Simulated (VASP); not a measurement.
# Al2Pt: molecular dynamics, part 3 of 3

Aim: follow Al2Pt in time and read averages from the run. The start is a cell from a database of measured crystal structures.

VASP 6.6.1; LDA; plane waves and PAW (Pt, Al).

So far. Step 2 (Relax the host): The run ended after 3 ionic steps, 0.017 eV below its first step, once forces and stress met EDIFFG = -0.02.

The database entry behind the starting cell differs from later determinations by our own check (0.1 to 0.3 % short, probably kX units), so it need not match the best structure at ambient conditions.

### Step 3. Molecular dynamics (continued)

From OUTCAR (step 3):

```text
 Found      8 irreducible k-points:

   k-points           NKPTS =      8   k-points in BZ     NKDIM =      8   number of bands    NBANDS=     88

   dimension x,y,z NGX =    30 NGY =   30 NGZ =   30
   dimension x,y,z NGXF=    60 NGYF=   60 NGZF=   60

   ENCUT  =  220.0 eV  16.17 Ry    4.02 a.u.  10.02 10.02 10.02*2*pi/ulx,y,z

   NELECT =     128.0000    total number of electrons

 E-fermi :   7.9910

 k-point     1 :       0.0000    0.0000    0.0000
  band No.  band energies     occupation
    ...
     57       6.5533      1.99981
     58       6.5706      1.99979
     59       6.6481      1.99965
     60       6.6744      1.99959
     61       6.7062      1.99949
     62       8.7667      0.01336
     63       8.9390      0.00442
     64       9.0410      0.00229
     65       9.1756      0.00096
     66       9.1931      0.00086
    ...

 k-point     2 :       0.5000    0.0000    0.0000
  band No.  band energies     occupation
    ...
     64       7.7602      1.63151
     65       7.8475      1.43218
     66       7.9340      1.18154
     67       8.0470      0.82127
     68       8.0773      0.72861
     69       9.9565      0.00001
     70      10.1127      0.00000
     71      10.3412      0.00000
     72      10.4511      0.00000
     73      10.7891      0.00000
    ...

  Total        2.3810599      3.4284590      6.0923018     -0.9524473     -1.7334562      1.1885576
  in kB        9.4951825     13.6719971     24.2948598     -3.7981659     -6.9126708      4.7397259
  external PRESSURE =      15.8206798 kB  Pullay stress =       0.0000000 kB

  energy-cutoff  :      220.00
  volume of cell :      401.77
      direct lattice vectors                 reciprocal lattice vectors
     0.000000000  5.856649025  5.856649025    -0.085373052  0.085373052  0.085373052
     5.856649025  0.000000000  5.856649025     0.085373052 -0.085373052  0.085373052
     5.856649025  5.856649025  0.000000000     0.085373052  0.085373052 -0.085373052

 POSITION                                       TOTAL-FORCE (eV/Angst)
 -----------------------------------------------------------------------------------
      6.07798     11.50174      6.03108        -1.544565      1.608979     -0.790887
      8.76478      8.69744     11.56977        -0.306847     -0.199381      0.434354
      8.85924      5.83171      3.24677         0.527791      0.339273     -1.401634
      5.80030      2.96921      3.10136         0.318523     -0.055603     -1.926315
     11.61673      8.76987      8.70783         2.618751     -1.539403      1.285347
      8.72193      5.77261      8.59529        -1.002064      0.506621     -0.995581
      3.20977      3.22618      5.89414        -2.052356     -0.217674     -1.523580
      5.56591      5.89997      5.66448         1.409047      1.052331      1.723805
      4.31799      4.53986      4.25525         0.074103     -0.416180     -1.024635
      7.28498      7.33229      4.47144         0.002503      0.199949     -0.935632
      7.20854      4.38582      7.14659         0.454197      0.073353      0.137577
     10.02799      7.52309      7.14554         1.718134     -2.713589      1.809310
      4.23346      7.25331      7.49706         0.434278      0.429318     -0.733241
      7.52672     10.19510      7.32943        -0.102085      0.673222      1.743476
      7.19105      7.17076     10.05235         0.852319      0.171130      0.647892
     10.54793     10.15253     10.42049        -1.546579      0.019393     -0.649957
      1.42212      1.51234      1.41029         0.324534     -0.194554      0.452043
      4.28635      4.28425      1.29618         0.370929      0.167088      1.135963
      4.52094      1.41394      4.48118        -0.335193      0.159687      0.433869
      7.36726      4.48228      4.41845        -1.040058     -0.901018      0.249629
      1.49123      4.38807      4.41191         0.578137     -0.416995     -0.870638
      4.15859      7.34773      4.01825         0.491941     -0.003544      1.195601
      4.60560      4.43091      7.59249        -2.181803      2.235404     -1.659324
      7.15300      7.59139      7.03010        -0.062606     -0.977558      1.255202
 -----------------------------------------------------------------------------------
    total drift:                                0.001030      0.000249     -0.007358

  FREE ENERGIE OF THE ION-ELECTRON SYSTEM (eV)
  ---------------------------------------------------
  free  energy   TOTEN  =      -144.6538908217 eV

  energy  without entropy=     -143.8543740235  energy(sigma->0) =     -144.25413242

[... 7 further parts left out ...]
```

The trajectory, sampled:

| time (fs) | T (K) | potential (meV/atom) |
| --- | --- | --- |
| 2.0 | 308 | 0.0 |
| 26.0 | 318 | 37.1 |
| 50.0 | 503 | 49.8 |
| 74.0 | 578 | 66.4 |
| 98.0 | 575 | 114.3 |
| 122.0 | 808 | 141.2 |
| 146.0 | 853 | 147.4 |
| 170.0 | 924 | 177.5 |
| 192.0 | 1100 | 180.8 |
| 216.0 | 1197 | 192.4 |
| 240.0 | 1359 | 160.1 |
| 264.0 | 1393 | 163.8 |
| 288.0 | 1518 | 140.7 |
| 312.0 | 1600 | 133.1 |
| 336.0 | 1604 | 182.4 |
| 360.0 | 1810 | 169.3 |

Mean square displacement at the end: Pt 0.081 Å², Al 0.071 Å².

Positions (Å) and forces (eV/Å) at 360.0 fs:

```xyz
24
Lattice="0.000 5.857 5.857 5.857 0.000 5.857 5.857 5.857 0.000" Properties=species:S:1:pos:R:3:forces:R:3 pbc="T T T"
Pt    6.078   11.502    6.031   -1.545    1.609   -0.791
Pt    8.765    8.697   11.570   -0.307   -0.199    0.434
Pt    8.859    5.832    3.247    0.528    0.339   -1.402
Pt    5.800    2.969    3.101    0.319   -0.056   -1.926
Pt   11.617    8.770    8.708    2.619   -1.539    1.285
Pt    8.722    5.773    8.595   -1.002    0.507   -0.996
Pt    3.210    3.226    5.894   -2.052   -0.218   -1.524
Pt    5.566    5.900    5.664    1.409    1.052    1.724
Al    4.318    4.540    4.255    0.074   -0.416   -1.025
Al    7.285    7.332    4.471    0.003    0.200   -0.936
Al    7.209    4.386    7.147    0.454    0.073    0.138
Al   10.028    7.523    7.146    1.718   -2.714    1.809
Al    4.233    7.253    7.497    0.434    0.429   -0.733
Al    7.527   10.195    7.329   -0.102    0.673    1.743
Al    7.191    7.171   10.052    0.852    0.171    0.648
Al   10.548   10.153   10.420   -1.547    0.019   -0.650
Al    1.422    1.512    1.410    0.325   -0.195    0.452
Al    4.286    4.284    1.296    0.371    0.167    1.136
Al    4.521    1.414    4.481   -0.335    0.160    0.434
Al    7.367    4.482    4.418   -1.040   -0.901    0.250
Al    1.491    4.388    4.412    0.578   -0.417   -0.871
Al    4.159    7.348    4.018    0.492   -0.004    1.196
Al    4.606    4.431    7.592   -2.182    2.235   -1.659
Al    7.153    7.591    7.030   -0.063   -0.978    1.255
```

Numbers from this step:

* electronic cycles: 736
* electrons: 128
* mean temperature over the second half: 1414 K
* mean potential energy over the second half: -6.032 eV/atom

The pair distribution g(r) has structure finer than the step of the table below, so its rows give means over 0.25 Å, whole bins alone (the curve runs from 0.0429 to 5.96 Å). Peaks (Å: height): Al-Al 2.871: 2.85, 4.157: 2.53, 5.100: 1.21; Al-Pt 2.529: 7.09, 4.843: 3.52; Pt-Pt 4.071: 5.37, 5.871: 1.50.

Second half of the stage. The pair distribution g(r) by r; means over each step:

```csv
r (Å),Al-Al,Al-Pt,Pt-Pt
1.75,0,0,0
2.00,0,0.00305,0
2.25,0.00175,1.40,0
2.50,0.395,5.95,0
2.75,2.02,2.29,0
3.00,2.28,0.252,0
3.25,0.825,0.00387,0
3.50,0.117,0,0.0497
3.75,0.612,0,1.10
4.00,2.08,0.00349,4.24
4.25,2.13,0.177,4.40
4.50,0.738,1.23,1.30
4.75,0.468,3.09,0.0976
5.00,1.06,2.66,7.0e-4
5.25,0.826,0.882,0.0994
5.50,0.377,0.102,0.532
5.75,0.524,0.0210,0.914
```

From every step, with the plain mean of all displacements taken off; figures from the saved frames alone differ a little. Table of mean square displacement by time:

| time (fs) | Pt (Å²) | Al (Å²) |
| --- | --- | --- |
| 20 | 0.0018 | 0.00900 |
| 40 | 0.0104 | 0.0191 |
| 60 | 0.0265 | 0.0189 |
| 80 | 0.0457 | 0.0285 |
| 100 | 0.0653 | 0.0527 |
| 120 | 0.0842 | 0.0783 |
| 140 | 0.104 | 0.0835 |
| 160 | 0.119 | 0.0888 |
| 180 | 0.122 | 0.0934 |
| 200 | 0.120 | 0.0837 |
| 220 | 0.108 | 0.0606 |
| 240 | 0.083 | 0.0626 |
| 260 | 0.0568 | 0.0758 |
| 280 | 0.0417 | 0.0601 |
| 300 | 0.0366 | 0.0458 |
| 320 | 0.0414 | 0.0529 |
| 340 | 0.0577 | 0.0681 |

### Step 4. Summary of results

```yaml
stage_1_rescale_300_to_1800_k: mean temperature over the second half 1414 K
```

**Reading.** Over the second half of the last stage the temperature averages 1414 K, against a target of 1800 K at its end. The stage lasts 358 fs, and over its second half the mean square displacements average 0.072 Å² for Pt and 0.066 Å² for Al. In the last stage all atoms vibrate about fixed places. The run is short and the cell small, so averages carry sampling noise and a crystal can overheat past its melting point. The last stage changes its temperature on the way, so its averages belong to no one temperature. Pair distances beyond half the cell's width count periodic images.

Measured cost of the runs behind these results (VASP, LDA, Al2Pt), all on 4 MPI ranks of AMD EPYC 7571, shared host:

| run | atoms | k-mesh | cutoff | wall time |
| --- | --- | --- | --- | --- |
| cell relaxation | 3 | 7×7×7 | 350 eV | 12 s |
| dynamics of 180 steps | 24 | 2×2×2 | 220 eV | 42 min |

### A check: the k mesh of a metal's dynamics

The dynamics of Al2Pt at LDA has a 2×2×2 mesh on 24 atoms. A supercell needs fewer k points than a small cell, but a metal's forces depend on its Fermi surface, which so few points may not resolve. VASP doesn't warn of that. Single points on the positions of the run's POSCAR and of its CONTCAR, with a tighter EDIFF, measure it:

| k mesh | r.m.s. force error at CONTCAR (meV/Å) | energy at CONTCAR less that at POSCAR (meV/atom) | wall time |
| --- | --- | --- | --- |
| 2×2×2 | 24.1 | 169.3 | 59 s on 4 ranks, 2 runs |
| 3×3×3 | 7.2 | 171.9 | 70 s on 4 ranks, 2 runs |
| 4×4×4 | 4.0 | 171.0 | 4.4 min on 4 ranks, 2 runs |
| 5×5×5 | 2.9 | 171.5 | 6.5 min on 4 ranks, 2 runs |
| 6×6×6 | reference | 171.5 | 3.6 min on 8 ranks, 2 runs |

On the first mesh the force components are off by 24 meV/Å (2.2 % of the r.m.s. force), and the energy difference by 2.2 meV/atom. On 4×4×4 those errors are 4 meV/Å (0.37 % of the r.m.s. force) and 0.5 meV/atom.

Below, "first run" is the dynamics of Al2Pt at LDA. The rerun repeats the dynamics from the same start on the 4×4×4 mesh. Changes from the first run's INCAR to the rerun's:

```diff
+KPAR = 8
```

The rerun's KPOINTS:

```
Automatic mesh
0
Gamma
4 4 4
0 0 0
```

KPAR sets how the ranks divide the work, and VASP may round the number of bands up to suit it. The runs side by side (means are over each run's second half):

| run | k mesh | mean temperature (K) | mean potential energy above the first step (meV/atom) | r.m.s. displacement at the end, less the common drift (Å) | wall time |
| --- | --- | --- | --- | --- | --- |
| first run | 2×2×2 | 1414 | 165.0 | 0.27 | 42 min on 4 ranks |
| the same again | 2×2×2 | 1414 | 165.0 | 0.27 | 6 min on 8 ranks |
| rerun | 4×4×4 | 1413 | 163.6 | 0.28 | 20 min on 32 ranks |

The first run was on 4 MPI ranks of AMD EPYC 7571, shared host. The later ones used another build of VASP 6.6.1, on AMD EPYC (Zen 3, Zen 4 and Zen 5) in virtual machines on shared hosts, so their times compare only roughly.

The mean temperature goes from 1414 to 1413 K, the mean potential energy above the first step goes from 165.0 to 163.6 meV/atom and the r.m.s. displacement at the end, less the common drift goes from 0.27 to 0.28 Å (+2.1 %). Values from runs this short scatter by chance, so the single points are the cleaner test. By them the first mesh's error is small beside the scatter of so short a run.

[Lines on the potential files, build, host, timing and source positions are cut from VASP's logs without a mark.]

[Logs are printed without paths, hosts, clocks, repeated set-up lines and the standing remarks that a program may print on its own settings, such as how far it seeks lower states.]

[Hosts, paths, dates, database ids (printed as entryN), source tags and the programs' standing remarks are cut or masked in the printed files.]

[Runs that stopped without an error message from VASP are left out.]
